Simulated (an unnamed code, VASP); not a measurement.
# Si in VASP and in the unnamed code

```
CELL_PARAMETERS angstrom
2.19025 -3.79362 0.00000
-4.38049 0.00000 0.00000
0.00000 0.00000 -5.17084
ATOMIC_POSITIONS crystal
Si 0.00000 0.00000 0.50000
Si 0.00000 0.00000 0.00000
Si 0.33333 0.66667 0.25000
Si 0.33333 0.66667 0.75000
Si 0.66667 0.33333 0.25000
Si 0.66667 0.33333 0.75000
```

Alike in both runs: task relaxation of cell and atoms; functional r2SCAN; k mesh 12 × 12 × 8; occupations gaussian, width 0.1 eV; no spin polarisation.

|  | VASP | unnamed code |
| --- | --- | --- |
| version | VASP 6.6.1 | unnamed code |
| potentials or method | VASP PAW PBE potentials, release 64 (Si), cutoff 600 eV | scalar-relativistic, plane waves, PAW |
| valence electrons in the cell | 24 | 24 |

```csv
,VASP,unnamed code,unnamed code less VASP
"gap on the k mesh at the Fermi level, each at its own relaxed structure (eV)",none,none,-
relaxed volume (Å³/atom),14.32,14.32,0.000
relaxed length of the cell vector where the two differ most in proportion (Å),4.380,4.380,0.0000
```

VASP's potentials were made for PBE, not for r2SCAN. A gap of «none» marks a metal or a gap that the smearing closes.

Noted on VASP's run: the relaxation stopped at its first step, so nothing moved; too few bands were computed for a metal, which may touch its energy and stress.

Run times:

|  | VASP | unnamed code |
| --- | --- | --- |
| wall time | not given | 80 s |
| run on | 1 core | 1 thread |
| processor | virtual AMD Turin | Intel Xeon at 2.5 GHz (Skylake/Cascade Lake) |
| launch command | `mpirun -np 1 vasp_std > vasp.out` | `dft run input.yaml --threads 1 --pin off --max-ram 2560MiB --backend cpu --events-out ev --progress --plain --runs-dir out` |

Each time is that of a single run on a host shared with other jobs, which can slow it. The unnamed code's time covers its whole relaxation, of 2 steps. The unnamed code was a development build.

A second look at the settings:

There is a warning in the output of the VASP run above:

```
Your highest band is occupied at some k-points! Unless you are
performing a calculation for an insulator or semiconductor, without
unoccupied bands, you have included TOO FEW BANDS!! Please increase
the parameter NBANDS in file INCAR to ensure that the highest band
is unoccupied at all k-points. It is always recommended to include
a few unoccupied bands to accelerate the convergence of
molecular-dynamics runs (even for insulators or semiconductors),
since the presence of unoccupied bands improves wavefunction
prediction and helps to suppress 'band-crossings'.
```

With 16 bands the highest one wasn't always empty. A run without an empty band can't tell whether further states should be occupied, and if they should, its results are off.

The run was repeated with this line in the INCAR, all else as before:

```
NBANDS = 23
```

The warning no longer appears.

|  | first run | second run |
| --- | --- | --- |
| relaxed volume per atom (Å³) | 14.32 | 14.32 |
| relaxed length of the first cell vector (Å) | 4.380 | 4.380 |
| relaxed length of the third cell vector (Å) | 5.171 | 5.171 |

Neither relaxation moved away from the input cell, so their agreement says little.

Both runs used VASP 6.6.1, the later one in a build with local bug fixes.
